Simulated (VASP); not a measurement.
# Rhodium with PBEsol: from relaxation to properties, part 4 of 4

What structure and properties does PBEsol give Rhodium, and how near are they to the measured ones? The start is a cell from a database of measured crystal structures.

VASP 6.6.1; PBEsol; plane waves and PAW (Rh_pv).

Still holding for the runs below: This run has no spin polarisation. Its electron count is odd, so without a moment it is a metal by construction.

So far. Step 11 (Volume scan with PBEsol, volume scale 1.02): The run ends at a pressure of -5.69 GPa.

The database entry behind the starting cell differs from later determinations by our own check (an axis about 0.2 % short against later determinations), so it need not match the best structure at ambient conditions.

## Step 12: Volume scan with PBEsol, volume scale 1.04

Input file INCAR:

```
SYSTEM = Rh
PREC = Accurate
ENCUT = 400
EDIFF = 1E-06
NELM = 100
ISMEAR = 1
SIGMA = 0.2
LREAL = .FALSE.
ALGO = Normal
GGA = PS
NBANDS = 13
LORBIT = 11
LWAVE = .FALSE.
LCHARG = .FALSE.
KPAR = 2
ISIF = 2
```

Input file POSCAR:

```
Rh
1.0
    0.0000000000      1.9119390793      1.9119390793
    1.9119390793      0.0000000000      1.9119390793
    1.9119390793      1.9119390793      0.0000000000
Rh
1
Direct
    0.0000000000      0.0000000000      0.0000000000
```

Input file KPOINTS:

```
Automatic mesh
0
Gamma
10 10 10
0 0 0
```

PAW data sets: Rh_pv (PBE family, release 64).

Command:

```console
> mpirun -np 2 vasp_std
```

Log:

```text
[... set-up lines as in an earlier step ...]
 entering main loop
       N       E                     dE             d eps       ncg     rms          rms(c)
DAV:   1     0.991742222590E+02    0.99174E+02   -0.76674E+03  1222   0.998E+02
DAV:   2    -0.743328375960E+01   -0.10661E+03   -0.10227E+03  1282   0.317E+02
DAV:   3    -0.876479346640E+01   -0.13315E+01   -0.13242E+01  1447   0.390E+01
DAV:   4    -0.877082491730E+01   -0.60315E-02   -0.60310E-02  1382   0.275E+00
[...]
DAV:   9    -0.813126600852E+01    0.20896E-03   -0.46514E-04  1512   0.307E-01    0.181E-02
DAV:  10    -0.813126935290E+01   -0.33444E-05   -0.66062E-06  1422   0.325E-02    0.568E-03
DAV:  11    -0.813126924909E+01    0.10381E-06   -0.45760E-07  1068   0.703E-03
   1 F= -.81312692E+01 E0= -.81307854E+01  d E =-.145161E-02
```

Run time: 1.8 s. Hardware: 2 MPI ranks of Intel Xeon 6975P-C (Granite Rapids), shared host; peak memory 0.22 GiB; 2.7 s of CPU time.

Parts of OUTCAR (step 12):

```text
  Total       -0.9329948     -0.9329948     -0.9329948      0.0000000     -0.0000000      0.0000000
  in kB     -106.9393780   -106.9393780   -106.9393780      0.0000000     -0.0000000      0.0000000
  external PRESSURE =    -106.9393780 kB  Pullay stress =       0.0000000 kB

 POSITION                                       TOTAL-FORCE (eV/Angst)
 -----------------------------------------------------------------------------------
      0.00000      0.00000      0.00000        -0.000000     -0.000000      0.000000
 -----------------------------------------------------------------------------------
    total drift:                                0.000000     -0.000000     -0.000000

  FREE ENERGIE OF THE ION-ELECTRON SYSTEM (eV)
  ---------------------------------------------------
  free  energy   TOTEN  =        -8.1312692491 eV

  energy  without entropy=       -8.1298176366  energy(sigma->0) =       -8.13078538

[... 1 part as in an earlier step ...]

[... 2 further parts left out ...]
[key lines of the parts left out:]
E-fermi :  11.4865
```

The pressure falls from -5.69 to -10.69 GPa.

The run ends at a pressure of -10.69 GPa.

## Step 13: Volume scan with PBEsol, volume scale 1.06

A prediction first. A least-squares parabola for the 6 pressures of evenly scaled cells so far, P = -0.03 -303.0 t +804 t² GPa with t = ln(V/V₁) and V₁ the volume at scale 1, gives -14.95 GPa at t = +0.0583.

INCAR is that of step 12.

Input file POSCAR:

```
Rh
1.0
    0.0000000000      1.9241173635      1.9241173635
    1.9241173635      0.0000000000      1.9241173635
    1.9241173635      1.9241173635      0.0000000000
Rh
1
Direct
    0.0000000000      0.0000000000      0.0000000000
```

KPOINTS is that of step 12.

Command:

```console
> mpirun -np 2 vasp_std
```

Log:

```text
[... set-up lines as in an earlier step ...]
 entering main loop
       N       E                     dE             d eps       ncg     rms          rms(c)
DAV:   1     0.948958066711E+02    0.94896E+02   -0.76312E+03  1243   0.101E+03
DAV:   2    -0.744254431358E+01   -0.10234E+03   -0.97553E+02  1317   0.306E+02
DAV:   3    -0.874871226498E+01   -0.13062E+01   -0.13041E+01  1457   0.382E+01
DAV:   4    -0.875490552918E+01   -0.61933E-02   -0.61928E-02  1387   0.278E+00
[...]
DAV:   9    -0.811158202403E+01    0.23533E-03   -0.51335E-04  1517   0.321E-01    0.180E-02
DAV:  10    -0.811158443649E+01   -0.24125E-05   -0.95171E-06  1445   0.394E-02    0.570E-03
DAV:  11    -0.811158444366E+01   -0.71695E-08   -0.48178E-07  1084   0.644E-03
   1 F= -.81115844E+01 E0= -.81111041E+01  d E =-.144101E-02
```

Elapsed: 1.8 s, on 2 MPI ranks; peak memory 0.22 GiB.

Parts of OUTCAR (step 13):

```text
  Total       -1.3456282     -1.3456282     -1.3456282      0.0000000      0.0000000     -0.0000000
  in kB     -151.3251077   -151.3251077   -151.3251077      0.0000000      0.0000000     -0.0000000
  external PRESSURE =    -151.3251077 kB  Pullay stress =       0.0000000 kB

 POSITION                                       TOTAL-FORCE (eV/Angst)
 -----------------------------------------------------------------------------------
      0.00000      0.00000      0.00000         0.000000      0.000000      0.000000
 -----------------------------------------------------------------------------------
    total drift:                               -0.000000     -0.000000     -0.000000

  FREE ENERGIE OF THE ION-ELECTRON SYSTEM (eV)
  ---------------------------------------------------
  free  energy   TOTEN  =        -8.1115844437 eV

  energy  without entropy=       -8.1101434357  energy(sigma->0) =       -8.11110411

[... 1 part as in an earlier step ...]

[... 2 further parts left out ...]
[key lines of the parts left out:]
E-fermi :  11.1430
```

The pressure falls from -10.69 to -15.13 GPa. The parabola predicted -14.95 GPa, +0.18 GPa off.

## Step 14: Side by side

Times are for 2 MPI ranks of Intel Xeon 6975P-C (Granite Rapids), shared host. The runs compared:

| no. | volume scale | energy above the lowest point (meV/atom) | pressure (GPa) | time | memory (GiB) |
| --- | --- | --- | --- | --- | --- |
| 1 | 0.94 | 58.87 | 21.82 | 1.8 s | 0.21 |
| 2 | 0.96 | 26.93 | 13.64 | 1.8 s | 0.22 |
| 3 | 0.98 | 7.7 | 6.404 | 1.8 s | 0.22 |
| 4 | 1 | 0 | 0.003107 | 1.8 s | 0.21 |
| 5 | 1.02 | 2.84 | -5.690 | 1.8 s | 0.21 |
| 6 | 1.04 | 14.44 | -10.69 | 1.8 s | 0.22 |
| 7 | 1.06 | 34.12 | -15.13 | 1.8 s | 0.22 |

## Step 15: Fit for PBEsol

This step: Birch-Murnaghan fit, PBEsol; plane waves and PAW (VASP 6.6.1).

No new run; the numbers come from the runs before.

This step gave:

| Quantity | Value |
| --- | --- |
| pressure derivative of the bulk modulus | 4.993 |
| r.m.s. error of the fit | 7.49e-5 eV/atom |
| minimum inside the sampled range | yes |
| bulk modulus | 297.2 GPa |
| equilibrium volume of the fit | 13.50 Å³/atom |

Energy above the fitted minimum against volume:

| volume (Å³/atom) | energy above the fitted minimum (eV/atom) |
| --- | --- |
| 12.634 | 0.0590 |
| 12.903 | 0.0271 |
| 13.172 | 0.00783 |
| 13.441 | 1.3e-4 |
| 13.709 | 0.00297 |
| 13.978 | 0.0146 |
| 14.247 | 0.0343 |

The fit over cells of fixed shape and fractional positions puts the volume +0.45 % from the relaxed one. At a finite cutoff and mesh the minimum of the energy and the zero of the stress don't quite coincide, and the relaxation stops at a threshold.

## Step 16: Field gradients at the nuclei (PBEsol)

This step: PBEsol; plane waves and PAW (Rh_pv) (VASP 6.6.1).

Field gradients probe how far the charge around each nucleus departs from cubic symmetry; LASPH keeps the non-spherical terms inside the spheres.

INCAR, as its differences from that of step 13:

```diff
@@ -3,3 +3,3 @@
 ENCUT = 400
-EDIFF = 1E-06
+EDIFF = 1E-07
 NELM = 100
@@ -15,2 +15,3 @@
 KPAR = 2
-ISIF = 2
+LEFG = .TRUE.
+LASPH = .TRUE.
```

Input file POSCAR:

```
Rh
1.0
    0.0000000000      1.8871058908      1.8871058908
    1.8871058908      0.0000000000      1.8871058908
    1.8871058908      1.8871058908      0.0000000000
Rh
1
Direct
    0.0000000000      0.0000000000      0.0000000000
```

KPOINTS is that of step 13.

Command:

```console
> mpirun -np 2 vasp_std
```

Log:

```text
[... set-up lines as in an earlier step ...]
 entering main loop
       N       E                     dE             d eps       ncg     rms          rms(c)
[... 1 cycle as in an earlier step ...]
DAV:   2    -0.742089200212E+01   -0.10999E+03   -0.10496E+03  1292   0.321E+02
DAV:   3    -0.876888841234E+01   -0.13480E+01   -0.13464E+01  1447   0.401E+01
DAV:   4    -0.877487896634E+01   -0.59906E-02   -0.59893E-02  1402   0.276E+00
DAV:   5    -0.877494103004E+01   -0.62064E-04   -0.62060E-04  1518   0.260E-01    0.116E+01
DAV:   6    -0.816971019212E+01    0.60523E+00   -0.99295E-01  1417   0.147E+01    0.386E+00
DAV:   7    -0.815120717559E+01    0.18503E-01   -0.10282E-01  1487   0.265E+00    0.153E+00
DAV:   8    -0.814643046716E+01    0.47767E-02   -0.90123E-03  1357   0.135E+00    0.127E-01
DAV:   9    -0.814613872841E+01    0.29174E-03   -0.62259E-04  1447   0.359E-01    0.145E-02
DAV:  10    -0.814614295569E+01   -0.42273E-05   -0.94042E-06  1417   0.382E-02    0.740E-03
DAV:  11    -0.814614225736E+01    0.69833E-06   -0.13992E-06  1417   0.152E-02    0.368E-04
DAV:  12    -0.814614218799E+01    0.69372E-07   -0.74832E-09   989   0.111E-03
ion   1
     0.0000000    -0.0000000     0.0000000     0.0000000     0.0000000    -0.0000000
     0.0000545    -0.0000000     0.0000000     0.0000000     0.0000000    -0.0000000
     0.0000750    -0.0000000     0.0000000     0.0000000     0.0000000    -0.0000000
     0.0001033    -0.0000000     0.0000000     0.0000000     0.0000000    -0.0000000
     0.0001422    -0.0000000     0.0000000     0.0000000     0.0000000    -0.0000000

     0.0000000    -0.0000000     0.0000000     0.0000000     0.0000000     0.0000000
     0.0000545    -0.0000000     0.0000000     0.0000000     0.0000000     0.0000000
     0.0000750    -0.0000000     0.0000000     0.0000000     0.0000000     0.0000000
     0.0001033    -0.0000000     0.0000000     0.0000000     0.0000000     0.0000000
     0.0001422    -0.0000000     0.0000000     0.0000000     0.0000000     0.0000000

   1 F= -.81461422E+01 E0= -.81456488E+01  d E =-.148023E-02
```

It took 2.4 s on 2 MPI ranks; peak memory 0.21 GiB; 3.6 s of CPU time.

From OUTCAR (step 16):

```text
   NELECT =      15.0000    total number of electrons

 E-fermi :  12.2149

 k-point     1 :       0.0000    0.0000    0.0000
  band No.  band energies     occupation
    ...
      5       8.9659      2.00000
      6       8.9659      2.00000
      7       8.9659      2.00000
      8      11.1588      2.00000
      9      11.1588      2.00000
     10      28.0899      0.00000
     11      32.4826      0.00000
     12      33.6740      0.00000
     13      33.6740      0.00000

  Total        0.0011339      0.0011339      0.0011339      0.0000000      0.0000000      0.0000000
  in kB        0.1351657      0.1351657      0.1351657      0.0000000      0.0000000      0.0000000
  external PRESSURE =       0.1351657 kB  Pullay stress =       0.0000000 kB

 POSITION                                       TOTAL-FORCE (eV/Angst)
 -----------------------------------------------------------------------------------
      0.00000      0.00000      0.00000         0.000000     -0.000000      0.000000
 -----------------------------------------------------------------------------------
    total drift:                               -0.000000     -0.000000      0.000000

  FREE ENERGIE OF THE ION-ELECTRON SYSTEM (eV)
  ---------------------------------------------------
  free  energy   TOTEN  =        -8.1461421880 eV

  energy  without entropy=       -8.1446619583  energy(sigma->0) =       -8.14564878

 Electric field gradients after diagonalization (V/A^2)
 (convention: |V_zz| > |V_xx| > |V_yy|)
----------------------------------------------------------------------
 ion       V_xx      V_yy      V_zz     asymmetry (V_yy - V_xx)/ V_zz
----------------------------------------------------------------------
   1      -0.001    -0.001     0.002       0.000
----------------------------------------------------------------------

[... 9 parts as in an earlier step ...]

[... 8 further parts left out ...]
```

This step gave:

| Property | Result |
| --- | --- |
| SCF cycles | 12 |
| free energy (TOTEN) | -8.146 eV |
| energy at zero smearing | -8.146 eV |
| Fermi energy | 12.21 eV |
| pressure | 0.01352 GPa |

Electric field gradients, by row:

| atom | Vxx (V/Å²) | Vyy (V/Å²) | Vzz (V/Å²) | asymmetry |
| --- | --- | --- | --- | --- |
| Rh1 | -0.001 | -0.001 | 0.002 | - |

All gradients vanish within the noise.

The run ends at a pressure of 0.01 GPa.

## Step 17: Optical spectrum (PBEsol)

LOPTICS sums transitions from filled to empty bands. The mesh is finer than in the run before. NBANDS is raised for it.

Input file INCAR:

```
SYSTEM = Rh
PREC = Accurate
ENCUT = 400
EDIFF = 1E-06
NELM = 100
ISMEAR = 1
SIGMA = 0.2
LREAL = .FALSE.
ALGO = Normal
GGA = PS
NBANDS = 15
LORBIT = 11
LWAVE = .FALSE.
LCHARG = .FALSE.
KPAR = 2
LOPTICS = .TRUE.
NEDOS = 1500
CSHIFT = 0.1
```

POSCAR is that of step 16.

Input file KPOINTS:

```
Automatic mesh
0
Gamma
15 15 15
0 0 0
```

Command:

```console
> mpirun -np 2 vasp_std
```

Log:

```text
[... set-up lines as in an earlier step ...]
 entering main loop
       N       E                     dE             d eps       ncg     rms          rms(c)
DAV:   1     0.995099726406E+02    0.99510E+02   -0.73590E+03  3661   0.886E+02
DAV:   2    -0.742867750303E+01   -0.10694E+03   -0.10229E+03  4153   0.287E+02
DAV:   3    -0.876788811825E+01   -0.13392E+01   -0.13379E+01  4146   0.352E+01
DAV:   4    -0.877236773944E+01   -0.44796E-02   -0.44795E-02  4223   0.206E+00
DAV:   5    -0.877240035059E+01   -0.32611E-04   -0.32611E-04  4132   0.153E-01    0.116E+01
DAV:   6    -0.816611663665E+01    0.60628E+00   -0.84923E-01  3691   0.128E+01    0.369E+00
DAV:   7    -0.814251601077E+01    0.23601E-01   -0.18095E-02  4300   0.171E+00    0.165E+00
DAV:   8    -0.813762442903E+01    0.48916E-02   -0.42202E-03  3908   0.843E-01    0.255E-01
DAV:   9    -0.813739702531E+01    0.22740E-03   -0.12677E-04  4055   0.144E-01    0.214E-02
DAV:  10    -0.813740137674E+01   -0.43514E-05   -0.18945E-06  3801   0.155E-02    0.553E-03
DAV:  11    -0.813740166313E+01   -0.28639E-06   -0.38956E-07  2171   0.840E-03
   1 F= -.81374017E+01 E0= -.81373329E+01  d E =-.206292E-03
 optical routines
 imaginary and real dielectric function
 recalculating local potential from charge density
 direction            1
 direction            2
 direction            3
```

Run time: 4 s. Hardware: 2 MPI ranks; peak memory 0.27 GiB.

OUTCAR, selected parts (step 17):

```text
   k-points           NKPTS =    120   k-points in BZ     NKDIM =    120   number of bands    NBANDS=     15

   NELECT =      15.0000    total number of electrons

 E-fermi :  12.1929

 k-point     1 :       0.0000    0.0000    0.0000
  band No.  band energies     occupation
    ...
      5       8.9631      2.00000
      6       8.9631      2.00000
      7       8.9631      2.00000
      8      11.1555      2.00000
      9      11.1555      2.00000
     10      28.0922      0.00000
     11      32.4744      0.00000
     12      33.6725      0.00000
     13      33.6725      0.00000
     14      33.6725      0.00000
    ...

  Total       -0.0015248     -0.0015248     -0.0015248      0.0000000      0.0000000      0.0000000
  in kB       -0.1817651     -0.1817651     -0.1817651      0.0000000      0.0000000      0.0000000
  external PRESSURE =      -0.1817651 kB  Pullay stress =       0.0000000 kB

  FREE ENERGIE OF THE ION-ELECTRON SYSTEM (eV)
  ---------------------------------------------------
  free  energy   TOTEN  =        -8.1374016631 eV

  energy  without entropy=       -8.1371953709  energy(sigma->0) =       -8.13733290

 plasma frequency squared (from intraband transitions) (eV^2)
  --------------------------------------------------------------------------------------
      87.244      -0.000       0.000
       0.000      87.244      -0.000
       0.000       0.000      87.244

[... 8 parts as in an earlier step ...]

[... 9 further parts left out ...]
```

These are independent-particle spectra without excitons or local fields. Fine structure and low peaks depend on the mesh and on CSHIFT. The intraband (Drude) part is not in this spectrum.

Numbers from this step:

```yaml
scf_cycles: 11
bands: 15
irreducible_k_points: 120
free_energy_toten: -8.137 eV
energy_at_zero_smearing: -8.137 eV
fermi_energy: 12.19 eV
pressure: -0.01818 GPa
```

The imaginary dielectric function, xx has structure finer than the step of the table below, so its rows give means over 1 eV, whole bins alone (the curve runs from 0 to 25.0 eV). Peaks (eV: height): 0.2: 224.

Imaginary dielectric function, xx against photon energy; means over each step:

| photon energy (eV) | imaginary dielectric function, xx |
| --- | --- |
| 1 | 59.3 |
| 2 | 28.6 |
| 3 | 16.3 |
| 4 | 6.52 |
| 5 | 3.73 |
| 6 | 3.06 |
| 7 | 2.31 |
| 8 | 1.47 |
| 9 | 1.46 |
| 10 | 1.65 |
| 11 | 2.43 |
| 12 | 2.45 |
| 13 | 2.28 |
| 14 | 2.27 |
| 15 | 2.03 |
| 16 | 2.33 |
| 17 | 2.10 |
| 18 | 2.30 |
| 19 | 3.47 |
| 20 | 3.87 |
| 21 | 2.70 |
| 22 | 1.91 |
| 23 | 2.00 |
| 24 | 1.64 |

Table of real dielectric function, xx by photon energy:

| photon energy (eV) | real dielectric function, xx |
| --- | --- |
| 0 | 311 |
| 1 | 27.3 |
| 2 | -9.65 |
| 3 | -6.26 |
| 4 | -6.87 |
| 5 | -3.01 |
| 6 | -2.21 |
| 7 | -0.966 |
| 8 | 0.220 |
| 9 | 1.22 |
| 10 | 2.44 |
| 11 | 1.85 |
| 12 | 1.43 |
| 13 | 1.11 |
| 14 | 0.757 |
| 15 | 1.08 |
| 16 | 1.12 |
| 17 | 1.78 |
| 18 | 1.43 |
| 19 | 1.56 |
| 20 | 0.588 |
| 21 | -1.14 |
| 22 | -0.408 |
| 23 | -0.651 |
| 24 | -0.439 |

## Step 18: Results

- relaxed volume: 13.44 Å³/atom
- relaxed conventional cell a, b, c: 3.774, 3.774, 3.774 Å
- space group after relaxing, within 0.02 Å: Fm-3m (No. 225)
- band gap: none, a metal
- DOS at the Fermi level: 1.23 states/eV/cell
- bulk modulus from the fit: 297 GPa
- volume from the fit: 13.5 Å³/atom
- largest field gradient Vzz: zero within the noise on all sites

What this shows: With PBEsol, Rhodium relaxes to 13.44 Å³/atom in space group Fm-3m (held by the symmetry of the run), comes out as a metal and has a bulk modulus of 297 GPa. Against the listed cell the volume lies -1.7 %. Band structure (PBEsol): Of the bands kept, 4 cross the Fermi level on this path. Spin-orbit coupling is left out; it would split some degenerate bands. The k-sampling is coarse for a metal, so the Fermi level, pressures and the shape of the cell carry errors. No search among competing phases was made. All values are for a static lattice at zero temperature.

Comparison with the measured values:

```
              quantity  measured          PBEsol  Birch-Murnaghan fit, PBEsol
lattice constant a (Å)     3.803  3.774 (-0.8 %)                            -
    bulk modulus (GPa)       264               -                297 (+12.6 %)
```

Measured values from arxiv:2108.03692 (2021) and pmc:11535440 (2024).

Verdict: The lattice constant a is off by -0.8 %: fair agreement. The bulk modulus is off by +12.6 %: a clear miss. The grades are ours: good and fair within 0.7 and 1.5 % for the lattice constant a and 5 and 12 % for the bulk modulus. For lattice constants and bulk modulus the calculation has a static lattice, without zero-point motion or thermal expansion.

## A fault in the set-up: too low a cutoff for the pressure

This study has ENCUT = 400 eV for its scan of the volume. The stress converges more slowly with the cutoff than energy differences do. VASP takes it at a fixed set of plane waves, and what an incomplete set leaves out, the Pulay stress, makes the pressure too low and a relaxed cell too small. VASP doesn't warn of that. The scan shows it: its pressures should equal -dE/dV of its own energies, but lie 1.4 GPa below on average.

The scan's 7 single points are repeated at higher cutoffs. Changes from the first run's INCAR to the rerun's:

```diff
-ENCUT = 400
+ENCUT = 680
```

Started by `mpirun -np 2 vasp_std`, the last run ends with:

```text
DAV:   9    -0.811259413672E+01    0.26849E-03   -0.58533E-04  1557   0.352E-01    0.220E-02
DAV:  10    -0.811259643167E+01   -0.22949E-05   -0.80284E-06  1448   0.356E-02    0.743E-03
DAV:  11    -0.811259671081E+01   -0.27915E-06   -0.13837E-06  1153   0.159E-02
   1 F= -.81125967E+01 E0= -.81121172E+01  d E =-.143841E-02
```

The runs side by side (E is the free energy, in a Birch-Murnaghan fit):

| run | ENCUT (eV) | pressure less -dE/dV (GPa) | volume at zero pressure (Å³/atom) | volume at the energy's minimum (Å³/atom) | wall time |
| --- | --- | --- | --- | --- | --- |
| first runs | 400 | -1.35 | 13.440 | 13.502 | 13 s on 2 ranks, 7 runs |
| the same again | 400 | -1.35 | 13.440 | 13.502 | 15 s on 2 ranks, 7 runs |
| test | 520 | -0.13 | 13.494 | 13.500 | 15 s on 2 ranks, 7 runs |
| rerun | 680 | -0.07 | 13.497 | 13.500 | 20 s on 2 ranks, 7 runs |

The last two rows agree within 0.003 Å³/atom and 0.06 GPa, so the tabulated values have converged to about that. The first runs were on 2 MPI ranks of Intel Xeon 6975P-C (Granite Rapids), shared host. The later ones used another build of VASP 6.6.1, on AMD EPYC (Zen 3 and Zen 4) in virtual machines on shared hosts, so their times compare only roughly.

At the higher cutoff the two pressures agree within 0.08 GPa on average. The volume at zero pressure goes from 13.440 to 13.497 Å³/atom, while the volume at the energy's minimum goes from 13.502 to 13.500 Å³/atom. So pressures above at the first cutoff are too low by about 1.3 GPa, and a cell relaxed on them is too small by about 0.4 % in volume. The properties computed on that cell weren't redone in this section.

[Lines on the potential files, build, host, timing and source positions are cut from VASP's logs without a mark.]

[Logs are printed without paths, hosts, clocks, repeated set-up lines and the standing remarks that a program may print on its own settings, such as how far it seeks lower states.]

[Hosts, paths, dates, database ids (printed as entryN), source tags and the programs' standing remarks are cut or masked in the printed files.]

[In band tables of VASP the shares of atoms and orbitals are scaled to a sum of 1 inside the atoms' spheres.]
